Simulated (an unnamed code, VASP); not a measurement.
# MoSeS: VASP beside the unnamed code, part 2 of 2

One calculation is typed for both programs; each brings its own data sets. How far apart do they land? The cell is generated by rule, not measured, and may not be a known phase. The cell is taken from a series of runs on this material, whose earlier steps may have relaxed, scaled, displaced or heated it; both programs get it as it stands.

VASP 6.6.1 and the unnamed code.

So far: Set-up; the unnamed code: G0W0 gap, PBE.

### Step 3. VASP: G0W0 gap, PBE

Level of this step: G0W0 on PBE, no spin polarisation; plane waves and PAW (Mo_sv_GW, S_GW, Se_GW); invented cell (VASP).

The same cell, functional and mesh now go to VASP, with its own data sets.

Lines of VASP's logs that name or quote its potential files are left out.

The run reads the wave functions of an earlier VASP run, which isn't shown here.

Input file INCAR:

```
SYSTEM = MoSeS
PREC = Accurate
ENCUT = 370
ISMEAR = 0
SIGMA = 0.01
LREAL = .FALSE.
GGA = PE
NBANDS = 496
LASPH = .TRUE.
ALGO = EVGW0
NELMGW = 1
ENCUTGW = 150
NOMEGA = 64
PRECFOCK = Fast
NBANDSGW = 48
LWAVE = .FALSE.
LCHARG = .FALSE.
```

Input file POSCAR:

```
MoSeS
1.0
    3.2117081741      0.0000000000      0.0000000000
   -1.6058540870      2.7814208683      0.0000000000
    0.0000000000      0.0000000000     12.3783241686
Mo S Se
2 2 2
Direct
    0.3333333333      0.6666666667      0.2548995990
    0.6666666667      0.3333333333      0.7548995990
    0.6666666667      0.3333333333      0.3784740593
    0.3333333333      0.6666666667      0.8784740593
    0.6666666667      0.3333333333      0.1166263416
    0.3333333333      0.6666666667      0.6166263416
```

Input file KPOINTS:

```
Automatic mesh
0
Gamma
9 9 2
0 0 0
```

Potentials, in the order of the species: Mo_sv_GW, S_GW and Se_GW (PBE family, release 64).

The run is started by

```bash
mpirun -np 16 vasp_std
```

Numbers of over 12 decimals in the logs are rounded to 6 here.

The program printed:

```text
[banner, memory and clock lines left out]
running   16 mpi-ranks, on    1 nodes
 distrk:  each k-point on   16 cores,    1 groups
 distr:  one band on    1 cores,   16 groups

 POSCAR found type information on POSCAR MoS Se
 POSCAR found :  3 types and       6 ions
|                                                                             |
|           W    W    AA    RRRRR   N    N  II  N    N   GGGG   !!!           |
|           W    W   A  A   R    R  NN   N  II  NN   N  G    G  !!!           |
|           W    W  A    A  R    R  N N  N  II  N N  N  G       !!!           |
|           W WW W  AAAAAA  RRRRR   N  N N  II  N  N N  G  GGG   !            |
|           WW  WW  A    A  R   R   N   NN  II  N   NN  G    G                |
|           W    W  A    A  R    R  N    N  II  N    N   GGGG   !!!           |
|                                                                             |
|     For optimal performance we recommend to set                             |
|       NCORE = 2 up to number-of-cores-per-socket                            |
|     NCORE specifies how many cores store one orbital (NPAR=cpu/NCORE).      |
|     This setting can greatly improve the performance of VASP for DFT.       |
|     The default, NCORE=1 might be grossly inefficient on modern             |
|     multi-core architectures or massively parallel machines. Do your [...]  |
|     Unfortunately you need to use the default for GW and RPA                |
|     calculations (for HF NCORE is supported but not extensively tested      |
|     yet).                                                                   |
|                                                                             |

|                                                                             |
|           W    W    AA    RRRRR   N    N  II  N    N   GGGG   !!!           |
|           W    W   A  A   R    R  NN   N  II  NN   N  G    G  !!!           |
|           W    W  A    A  R    R  N N  N  II  N N  N  G       !!!           |
|           W WW W  AAAAAA  RRRRR   N  N N  II  N  N N  G  GGG   !            |
|           WW  WW  A    A  R   R   N   NN  II  N   NN  G    G                |
|           W    W  A    A  R    R  N    N  II  N    N   GGGG   !!!           |
|                                                                             |
|     The default for ENCUTGWSOFT is different in this version of VASP.       |
|     please manually set ENCUTGWSOFT =150 in the INCAR file.                 |
|                                                                             |

 LDA part: xc-table for (Slater+PW92), standard interpolation
 found WAVECAR, reading the header
 POSCAR, INCAR and KPOINTS ok, starting setup
 FFT: planning ... GRIDC
 FFT: planning ... GRID_SOFT
 FFT: planning ... GRID
 reading WAVECAR
 the WAVECAR file was read successfully
 initial charge from wavefunction

 The Fermi energy was updated, please check that it is located mid-gap
 values below the HOMO (VB) or above the LUMO (CB) will cause erroneous energies
 E-fermi :   7.7679

 calculate exact exchange contribution
 the WAVEDER file was read successfully
|                                                                             |
|           W    W    AA    RRRRR   N    N  II  N    N   GGGG   !!!           |
|           W    W   A  A   R    R  NN   N  II  NN   N  G    G  !!!           |
|           W    W  A    A  R    R  N N  N  II  N N  N  G       !!!           |
|           W WW W  AAAAAA  RRRRR   N  N N  II  N  N N  G  GGG   !            |
|           WW  WW  A    A  R   R   N   NN  II  N   NN  G    G                |
|           W    W  A    A  R    R  N    N  II  N    N   GGGG   !!!           |
|                                                                             |
|     Automatic setting of frequency mesh for GW failed. Frequency mesh       |
|     properly not suitable for determining QP energies. Consider             |
|     increasing number of kpoints.                                           |
|                                                                             |

energies w=
    0.000    0.000    0.677    0.000    1.353    0.000    2.026    0.000
    2.694    0.000    3.356    0.000    4.012    0.000    4.661    0.000
    5.302    0.000    5.933    0.000    6.557    0.000    7.171    0.000
    7.778    0.000    8.376    0.000    8.966    0.000    9.550    0.000
   10.128    0.000   10.700    0.000   11.268    0.000   11.833    0.000
   12.395    0.000   12.957    0.000   13.518    0.000   14.081    0.000
   14.647    0.000   15.217    0.000   15.793    0.000   16.376    0.000
   16.969    0.000   17.572    0.000   18.189    0.000   18.820    0.000
   19.470    0.000   20.140    0.000   20.833    0.000   21.553    0.000
   22.303    0.000   23.089    0.000   23.914    0.000   24.784    0.000
   25.706    0.000   26.686    0.000   27.735    0.000   28.861    0.000
   30.077    0.000   31.397    0.000   32.840    0.000   34.425    0.000
   36.181    0.000   38.137    0.000   40.337    0.000   42.830    0.000
   45.686    0.000   48.992    0.000   52.867    0.000   57.476    0.000
   63.048    0.000   69.923    0.000   78.614    0.000   89.940    0.000
  105.297    0.000  127.271    0.000  161.246    0.000  220.599    0.000
 responsefunction array rank=     496
 LDA part: xc-table for (Slater+PW92), standard interpolation

 allocating   4 responsefunctions rank=   496
 shmem allocating  64 responsefunctions rank=   496
 response function shared by NCSHMEM nodes    1
 Doing            4  frequencies on each core in blocks of           64
NQ=   1    0.0000    0.0000    0.0000,
|.........|.........|.........|.........|.........|.........|.........|.........
 performed       5102000 updates of chi_q(r,r)
[... 25 lines left out ...]
NQ=   8    0.3333    0.1111    0.0000,
|.........|.........|.........|.........|.........|.........|.........|.........
 performed      74810000 updates of chi_q(r,r)
 total number of BLAS operations     125732.99 Gflops
NQ=   9    0.4444    0.1111    0.0000,
|.........|.........|.........|.........|.........|.........|.........|.........
 performed      84768000 updates of chi_q(r,r)
 total number of BLAS operations     143482.45 Gflops
NQ=  10    0.2222    0.2222    0.0000,
|.........|.........|.........|.........|.........|.........|.........|.........
 performed      94726000 updates of chi_q(r,r)
 total number of BLAS operations     160267.66 Gflops
NQ=  11    0.3333    0.2222    0.0000,
|.........|.........|.........|.........|.........|.........|.........|.........
 performed     106399000 updates of chi_q(r,r)
 total number of BLAS operations     180633.80 Gflops
NQ=  12    0.3333    0.3333    0.0000,
|.........|.........|.........|.........|.........|.........|.........|.........
 performed     112548000 updates of chi_q(r,r)
 total number of BLAS operations     191827.53 Gflops
NQ=  13    0.0000    0.0000    0.5000,
|.........|.........|.........|.........|.........|.........|.........|.........
 performed     117650000 updates of chi_q(r,r)
 total number of BLAS operations     201707.74 Gflops
NQ=  14    0.1111   -0.0000    0.5000,
|.........|.........|.........|.........|.........|.........|.........|.........
 performed     126751000 updates of chi_q(r,r)
 total number of BLAS operations     217384.40 Gflops
NQ=  15    0.2222   -0.0000    0.5000,
|.........|.........|.........|.........|.........|.........|.........|.........
 performed     135852000 updates of chi_q(r,r)
 total number of BLAS operations     232392.63 Gflops
NQ=  16    0.3333    0.0000    0.5000,
|.........|.........|.........|.........|.........|.........|.........|.........
 performed     144953000 updates of chi_q(r,r)
 total number of BLAS operations     247934.44 Gflops
NQ=  17    0.4444   -0.0000    0.5000,
|.........|.........|.........|.........|.........|.........|.........|.........
 performed     154054000 updates of chi_q(r,r)
 total number of BLAS operations     263075.19 Gflops
NQ=  18    0.1111    0.1111    0.5000,
|.........|.........|.........|.........|.........|.........|.........|.........
 performed     164012000 updates of chi_q(r,r)
 total number of BLAS operations     279496.69 Gflops
NQ=  19    0.2222    0.1111    0.5000,
|.........|.........|.........|.........|.........|.........|.........|.........
 performed     175685000 updates of chi_q(r,r)
 total number of BLAS operations     298575.53 Gflops
NQ=  20    0.3333    0.1111    0.5000,
|.........|.........|.........|.........|.........|.........|.........|.........
 performed     187358000 updates of chi_q(r,r)
 total number of BLAS operations     318680.86 Gflops
NQ=  21    0.4444    0.1111    0.5000,
|.........|.........|.........|.........|.........|.........|.........|.........
 performed     197316000 updates of chi_q(r,r)
 total number of BLAS operations     335539.28 Gflops
NQ=  22    0.2222    0.2222    0.5000,
|.........|.........|.........|.........|.........|.........|.........|.........
 performed     207274000 updates of chi_q(r,r)
 total number of BLAS operations     352251.42 Gflops
NQ=  23    0.3333    0.2222    0.5000,
|.........|.........|.........|.........|.........|.........|.........|.........
 performed     218947000 updates of chi_q(r,r)
 total number of BLAS operations     372530.44 Gflops
NQ=  24    0.3333    0.3333    0.5000,
|.........|.........|.........|.........|.........|.........|.........|.........
 performed     225096000 updates of chi_q(r,r)
 total number of BLAS operations     382760.25 Gflops
 resolving degeneracies of screened two electron integrals

 calculate QP shifts <psi_nk| G(iteration)W_0 |psi_nk>: iteration 1
 entering main loop
```

Hardware: 16 MPI ranks of AMD EPYC 9R45 (Zen 5), shared host.

From OUTCAR (step 3):

```text
ion  position               nearest neighbor table
   1  0.333  0.667  0.255-   3 2.40   3 2.40   3 2.40   5 2.52   5 2.52   5 2.52
   2  0.667  0.333  0.755-   4 2.40   4 2.40   4 2.40   6 2.52   6 2.52   6 2.52
   3  0.667  0.333  0.378-   1 2.40   1 2.40   1 2.40
   4  0.333  0.667  0.878-   2 2.40   2 2.40   2 2.40
   5  0.667  0.333  0.117-   1 2.52   1 2.52   1 2.52
   6  0.333  0.667  0.617-   2 2.52   2 2.52   2 2.52

  LATTYP: Found a hexagonal cell.
 ALAT       =     3.2117081741
 C/A-ratio  =     3.8541248138

 Subroutine GETGRP returns: Found 12 space group operations
 (whereof  6 operations were pure point group operations)

The static configuration has the point symmetry C_3v.
 The point group associated with its full space group is C_6v.

 Found     24 irreducible k-points:

   k-points           NKPTS =     24   k-points in BZ     NKDIM =    162   number of bands    NBANDS=    496

   dimension x,y,z NGX =    20 NGY =   20 NGZ =   80
   dimension x,y,z NGXF=    40 NGYF=   40 NGZF=  160

   ENCUT  =  370.0 eV  27.19 Ry    5.21 a.u.   5.04  5.04 19.41*2*pi/ulx,y,z

   NELECT =      52.0000    total number of electrons

  energy-cutoff  :      370.00
  volume of cell :      110.58
      direct lattice vectors                 reciprocal lattice vectors
     3.211708174  0.000000000  0.000000000     0.311360792  0.179764237  0.000000000
    -1.605854087  2.781420868  0.000000000     0.000000000  0.359528474  0.000000000
     0.000000000  0.000000000 12.378324169     0.000000000  0.000000000  0.080786380

 k-points in reciprocal lattice and weights: Automatic mesh
   0.00000000  0.00000000  0.00000000       0.006
   0.11111111 -0.00000000  0.00000000       0.037
   0.22222222 -0.00000000  0.00000000       0.037
   0.33333333  0.00000000  0.00000000       0.037
   0.44444444 -0.00000000  0.00000000       0.037
   0.11111111  0.11111111  0.00000000       0.037
   0.22222222  0.11111111  0.00000000       0.074
   0.33333333  0.11111111  0.00000000       0.074
   0.44444444  0.11111111  0.00000000       0.037
[...]
0.33333333  0.22222222  0.50000000       0.074
   0.33333333  0.33333333  0.50000000       0.012

 E-fermi :   7.7679

 QP shifts <psi_nk| G(iteration)W_0 |psi_nk>: iteration 1
 for sc-GW calculations column KS-energies equals QP-energies in previous step
 and V_xc(KS)=  KS-energies - (<T + V_ion + V_H > + <T+V_H+V_ion>^1  + <V_x>^1)
 k-point   1 :       0.0000    0.0000    0.0000
  band No.  KS-energies  QP-energies   sigma(KS)   V_xc(KS)     V^pw_x(r,r')   Z            occupation Imag(sigma)
    ...
     23       5.6400       5.4839     -16.1961     -15.9872     -17.2696       0.7468       2.0000       0.1664
     24       5.8790       5.6275     -14.8280     -14.4915     -16.0289       0.7474       2.0000       0.1817
     25       6.6721       6.3020     -14.5812     -14.0902     -15.8000       0.7538       2.0000       0.1557
     26       7.3745       7.2967     -16.2413     -16.1366     -16.5702       0.7427       2.0000       0.0950
     27       9.5795       9.9260     -15.0253     -15.4905     -10.8553       0.7448       0.0000      -0.2325
     28       9.5795       9.9260     -15.0253     -15.4905     -10.8553       0.7448       0.0000      -0.2325
     29       9.5893       9.9264     -15.0741     -15.5284     -10.8861       0.7420       0.0000      -0.2399
     30       9.5893       9.9264     -15.0741     -15.5284     -10.8861       0.7420       0.0000      -0.2399
    ...

 k-point   2 :       0.1111   -0.0000    0.0000
  band No.  KS-energies  QP-energies   sigma(KS)   V_xc(KS)     V^pw_x(r,r')   Z            occupation Imag(sigma)
    ...
     23       5.5823       5.2771     -15.1255     -14.7195     -16.4204       0.7517       2.0000       0.1758
     24       5.9895       5.7837     -15.0819     -14.8062     -16.1483       0.7466       2.0000       0.1702
     25       6.7008       6.3171     -14.5367     -14.0286     -15.7945       0.7550       2.0000       0.1543
     26       7.0099       6.9106     -15.9733     -15.8399     -16.5012       0.7441       2.0000       0.1136
     27       9.3108       9.6107     -14.6995     -15.1005     -10.6279       0.7481       0.0000      -0.2265
     28       9.3872       9.6934     -14.4737     -14.8804     -10.3813       0.7530       0.0000      -0.2217
     29       9.4883       9.8645     -15.2075     -15.7110     -10.9424       0.7472       0.0000      -0.2315
     30       9.5055       9.7863     -14.8397     -15.2179     -10.8032       0.7425       0.0000      -0.2414
    ...

 k-point   3 :       0.2222   -0.0000    0.0000
  band No.  KS-energies  QP-energies   sigma(KS)   V_xc(KS)     V^pw_x(r,r')   Z            occupation Imag(sigma)
    ...
     23       5.3155       5.0812     -15.5091     -15.1945     -16.9890       0.7445       2.0000       0.2095
     24       5.8142       5.5179     -14.7024     -14.3069     -16.0013       0.7491       2.0000       0.1814
     25       6.1710       6.0356     -15.5541     -15.3715     -16.5250       0.7419       2.0000       0.1605
     26       6.2204       5.9577     -15.0687     -14.7165     -16.3188       0.7459       2.0000       0.1700
     27       8.5026       8.7966     -14.6179     -15.0096     -10.7657       0.7507       0.0000      -0.1946
     28       9.0702       9.3708     -15.0597     -15.4645     -11.1326       0.7423       0.0000      -0.2194
     29       9.1573       9.5300     -15.1866     -15.6832     -11.0169       0.7503       0.0000      -0.2213
     30       9.3809       9.6913     -15.2803     -15.6997     -11.1772       0.7401       0.0000      -0.2437
    ...

 k-point   4 :       0.3333    0.0000    0.0000
  band No.  KS-energies  QP-energies   sigma(KS)   V_xc(KS)     V^pw_x(r,r')   Z            occupation Imag(sigma)
    ...
     23       5.6350       5.2870     -14.7840     -14.3197     -16.2806       0.7495       2.0000       0.1923
     24       5.6681       5.4387     -14.9386     -14.6304     -16.2702       0.7442       2.0000       0.1960
     25       5.7933       5.4781     -15.0513     -14.6313     -16.4447       0.7504       2.0000       0.1819
     26       5.8905       5.7435     -15.3970     -15.1992     -16.5108       0.7431       2.0000       0.1780
     27       8.5806       8.9471     -15.4145     -15.9078     -11.3498       0.7428       0.0000      -0.2117
     28       8.8346       9.2442     -16.1348     -16.6904     -12.0482       0.7373       0.0000      -0.2217
     29       9.0534       9.4538     -16.1821     -16.7271     -12.0183       0.7347       0.0000      -0.2352
     30       9.3247       9.7010     -15.7127     -16.2213     -11.3673       0.7399       0.0000      -0.2555
    ...

[... 4 further parts left out ...]
```

This run has no spin polarisation, so a moment on Mo, if there is one, isn't seen.

### Step 4. Comparison

Known differences besides the potentials themselves: fixed occupations in the unnamed code, narrow Gaussian smearing in VASP; the data sets hold 72 valence electrons in the unnamed code (on its PAW soft_1 files) and 52 in VASP; the cutoff is 420 eV in the unnamed code and 370 eV in VASP; the unnamed code integrates over frequency by contour deformation, VASP on a grid of NOMEGA points; the unnamed code's G0W0 levels solve the quasiparticle equation, VASP's are linearised. Total energies have different zeros and are not compared.

Compared:

| quantity | unnamed code | VASP | difference |
| --- | --- | --- | --- |
| G0W0 gap on the mesh (eV) | 1.10 | 1.16 | -0.06 |
| Kohn-Sham gap under it (eV) | 0.79 | 0.79 | 0.00 |

VASP's log warns that its frequency grid doesn't suit quasiparticle energies on this mesh.

### Step 5. Results

```yaml
difference_in_g0w0_gap_on_the_mesh_g0w0_gap_pbe: -0.058 eV
```

What this shows: The difference in G0W0 gap on the mesh is -0.058 eV (G0W0 gap, PBE). The data sets hold unlike numbers of valence electrons (72 in the unnamed code and 52 in VASP), so part of the differences comes from the potentials. Such differences can come from data sets, numerical settings and the points named under the comparisons, not from the functional's error against experiment.

### Rerun on a finer frequency grid

One thing was left open. The log of VASP's run of step 3 says:

```text
|     Automatic setting of frequency mesh for GW failed. Frequency mesh       |
|     properly not suitable for determining QP energies. Consider             |
|     increasing number of kpoints.                                           |
```

NOMEGA = 64 has to cover frequencies up to 221 eV, and near 10 eV its points are 0.58 eV apart. Its first step, 0.68 eV, is too large beside a starting gap of 0.79 eV. The warning suggests more k points, but the grid itself can be refined on the same mesh. A coarse grid also brings a wide broadening, because the default CSHIFT goes as OMEGAMAX/NOMEGA, and that shifts the quasiparticle levels.

The cure is more frequencies, with the end of the grid's dense part (OMEGAMAX) set by hand. CSHIFT is fixed as well, or the broadening would change with every grid. After a fresh ground state and empty bands, the GW step runs with these changes:

```diff
-NOMEGA = 64
+NOMEGA = 384
+MAXMEM = 1400
+OMEGAMAX = 30
+CSHIFT = 0.2
```

MAXMEM only caps each rank's memory. Started by `mpirun -np 31 vasp_std`, it gives these band edges in OUTCAR:

```text
 k-point   1 :       0.0000    0.0000    0.0000
  band No.  KS-energies  QP-energies   sigma(KS)   V_xc(KS)     V^pw_x(r,r')   Z            occupation Imag(sigma)
    ...
     26       7.3745       7.3094     -16.2250     -16.1366     -16.5702       0.7365       2.0000       0.0029
    ...
 k-point   7 :       0.2222    0.1111    0.0000
  band No.  KS-energies  QP-energies   sigma(KS)   V_xc(KS)     V^pw_x(r,r')   Z            occupation Imag(sigma)
    ...
     27       8.1613       8.3992     -14.6687     -14.9880     -10.9141       0.7450       0.0000      -0.0490
```

The series that tests it:

| run | NOMEGA | OMEGAMAX (eV) | CSHIFT (eV) | spacing near 10 eV (eV) | grid warning | gap (eV) |
| --- | --- | --- | --- | --- | --- | --- |
| first run | 64 | default | default | 0.58 | yes | 1.159 |
| the same again | 64 | default | default | 0.58 | yes | 1.159 |
| test | 192 | 30 | 0.4 | 0.30 | no | 1.100 |
| test | 192 | 30 | 0.2 | 0.30 | no | 1.091 |
| rerun | 384 | 30 | 0.2 | 0.15 | no | 1.090 |

Doubling the grid from 192 to 384 points moves the gap by 1 meV, and the warning is gone. Halving the broadening from 0.4 to 0.2 eV moves it by 9 meV. The rerun is thus converged in the frequency integration to about 0.02 eV. The first run was on 16 MPI ranks of AMD EPYC 9R45 (Zen 5), shared host. The new runs used another build of VASP 6.6.1, on 31 MPI ranks of AMD EPYC (Zen 3) in a virtual machine, shared host.

The quasiparticle gap on this mesh is 1.09 eV, not 1.16 eV: the first grid put it 0.07 eV (6 %) too high. The GW correction to the starting gap is +0.30 eV in place of +0.37 eV. The smallest direct gap goes from 2.04 to 1.97 eV. Any other number that rests on VASP's first quasiparticle levels is still that of the coarse grid. Convergence in the bands, the response cutoff and the k mesh is a separate matter, which this test doesn't settle.

Beside the unnamed code, whose run is unchanged:

| quantity (eV) | unnamed code | VASP, first | VASP, rerun | difference, first | difference, rerun |
| --- | --- | --- | --- | --- | --- |
| G0W0 gap | 1.10 | 1.16 | 1.09 | -0.06 | +0.01 |

The two programs' G0W0 gaps were 0.06 eV apart, and now are 0.01 eV apart. Most of the first difference came from VASP's frequency grid.

[Lines on the potential files, build, host, timing and source positions are cut from VASP's logs without a mark.]

[Logs are printed without paths, hosts, clocks, repeated set-up lines and the standing remarks that a program may print on its own settings, such as how far it seeks lower states.]

[Hosts, paths, dates, database ids (printed as entryN), source tags and the programs' standing remarks are cut or masked in the printed files.]
